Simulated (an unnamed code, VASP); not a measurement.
## One calculation of Sb, two programs

```
CELL_PARAMETERS angstrom
2.37124 -2.37124 0.00000
2.37124 2.37124 0.00000
0.00000 0.00000 41.08367
ATOMIC_POSITIONS crystal
Sb 0.00000 0.00000 0.18255
Sb 0.50000 0.50000 0.24027
Sb 0.00000 0.00000 0.29799
Sb 0.50000 0.50000 0.35571
Sb 0.00000 0.00000 0.41342
Sb 0.50000 0.50000 0.47114
Sb 0.00000 0.00000 0.52886
Sb 0.50000 0.50000 0.58658
Sb 0.00000 0.00000 0.64429
Sb 0.50000 0.50000 0.70201
Sb 0.00000 0.00000 0.75973
Sb 0.50000 0.50000 0.81745
```

Alike in both runs: task single point; functional LDA; k mesh 15 × 15 × 1; occupations fermi-dirac, width 0.02 eV; no spin polarisation.

|  | VASP | unnamed code |
| --- | --- | --- |
| version | VASP 6.6.1 | unnamed code |
| potentials or method | VASP PAW LDA potentials, release 64 (Sb) | scalar-relativistic, plane waves, PAW |
| plane-wave cutoff (eV) | 520 | 425 |
| valence electrons in the cell | 60 | 180 |

VASP gave:

```
rms of the force components (eV/Å) : 0.119
```

Question: Which values does the unnamed code return?

Answer: rms of the force components (eV/Å): 0.121.

LDA's correlation is that of Perdew and Zunger in VASP and of Perdew and Wang (1992) in the unnamed code. Atom by atom the forces differ by 0.003 eV/Å (rms over components). VASP's potentials hold 60 valence electrons a cell and the unnamed code's 180, so a difference there can come from the potentials and not from the codes.

Spin-orbit coupling is off throughout. Noted on VASP's run: too few bands were computed for a metal, which may touch its energy and stress.

Cost of the runs:

|  | VASP | unnamed code |
| --- | --- | --- |
| wall time | not given | 51 s |
| run on | 1 core | 4 threads |
| processor | Intel Xeon Platinum 8559C (Emerald Rapids) | Arm Neoverse V2 |
| launch command | `mpirun -np 1 vasp_std > vasp.out` | `dft run input.yaml --threads 4 --pin off --max-ram 14336MiB --backend cpu --events-out ev --progress --plain --runs-dir out` |

Each time is that of a single run on a shared host, so it is rough. A time includes anything else that the run computed. The unnamed code was a development build. These times show the scale of the cost.

Follow-up:

There is a warning in the output of the VASP run above:

```
Your highest band is occupied at some k-points! Unless you are
performing a calculation for an insulator or semiconductor, without
unoccupied bands, you have included TOO FEW BANDS!! Please increase
the parameter NBANDS in file INCAR to ensure that the highest band
is unoccupied at all k-points. It is always recommended to include
a few unoccupied bands to accelerate the convergence of
molecular-dynamics runs (even for insulators or semiconductors),
since the presence of unoccupied bands improves wavefunction
prediction and helps to suppress 'band-crossings'.
```

With 42 bands the highest one wasn't always empty. A run without an empty band can't tell whether further states should be occupied, and if they should, its results are off.

The run was repeated with this line in the INCAR, and nothing else changed:

```
NBANDS = 59
```

The warning no longer appears.

|  | first run | second run |
| --- | --- | --- |
| largest force on an atom (eV/Å) | 0.407 | 0.410 |

Here the values hardly move, which could only be known by checking.

Both runs used VASP 6.6.1, the later one in a build with local bug fixes.
